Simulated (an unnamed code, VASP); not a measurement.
MgSiN: VASP beside the unnamed code

```
CELL_PARAMETERS angstrom
3.38782 0.00000 0.00000
-1.69391 2.93394 0.00000
0.00000 0.00000 3.45959
ATOMIC_POSITIONS crystal
Mg 0.00000 0.00000 0.00000
Si 0.33333 0.66667 0.00000
N 0.66667 0.33333 0.50000
```

Change from the starting cell: species swapped into the ErHSe type (P-6m2, No. 187).

Alike in both runs: task relaxation of cell and atoms; functional PBE; k mesh 6 × 6 × 6; occupations gaussian, width 0.1 eV; no spin polarisation.

|  | VASP | unnamed code |
| --- | --- | --- |
| version | VASP 6.6.1 | unnamed code |
| potentials or method | VASP PAW PBE potentials, release 64 (Mg_sv, Si, N), cutoff 600 eV | scalar-relativistic, plane waves, PAW |
| valence electrons in the cell | 19 | 19 |

```tsv
	VASP	unnamed code	unnamed code less VASP
gap on the k mesh at the Fermi level, each at its own relaxed structure (eV)	none	none	-
relaxed volume (Å³/atom)	13.44	14.77	+1.332
relaxed cell length with the largest relative difference (Å)	4.126	4.311	+0.1853
```

A gap of «none» marks a metal or a gap that the smearing closes. One of these differences is far larger than is usual between the two programs; its cause wasn't traced.

Noted on VASP's run: the cutoff is short for stress, so the pressure is rough; the volume moved by over 15 % at a fixed basis, so the end points are rough.

A closer look at the VASP input:

There is a fault in the input of the VASP run above. ENCUT = 600 eV leaves little margin over the default cutoff (ENMAX) of the Mg_sv potential. An incomplete basis shows most in the stress, where it acts as a false pressure (Pulay stress), and so also in a relaxed cell. The usual choice for stresses is about 1.3 times the largest ENMAX.

So the calculation was run again with this line in the INCAR, all else as before:

```
ENCUT = 650
```

|  | first run | second run |
| --- | --- | --- |
| relaxed volume per atom (Å³) | 13.44 | 13.88 |
| relaxed length of the first cell vector (Å) | 4.126 | 4.190 |

With the change the relaxed volume per atom grows by 0.44 Å³ (3.3 %). As far as this setting goes, the second run's values are the better ones. But the second run ends far from its input cell, whose plane waves it kept, so it should be relaxed again from there. The other settings and the input cell are as before, and weren't tested.

Both runs used VASP 6.6.1, the later one in a build with local bug fixes that don't change this comparison.

Command lines:

- VASP: `mpirun -np 1 vasp_std > vasp.out`
- unnamed code: `dft run input.yaml --threads 1 --pin off --max-ram 2560MiB --backend cpu --events-out ev --progress --plain --runs-dir out`
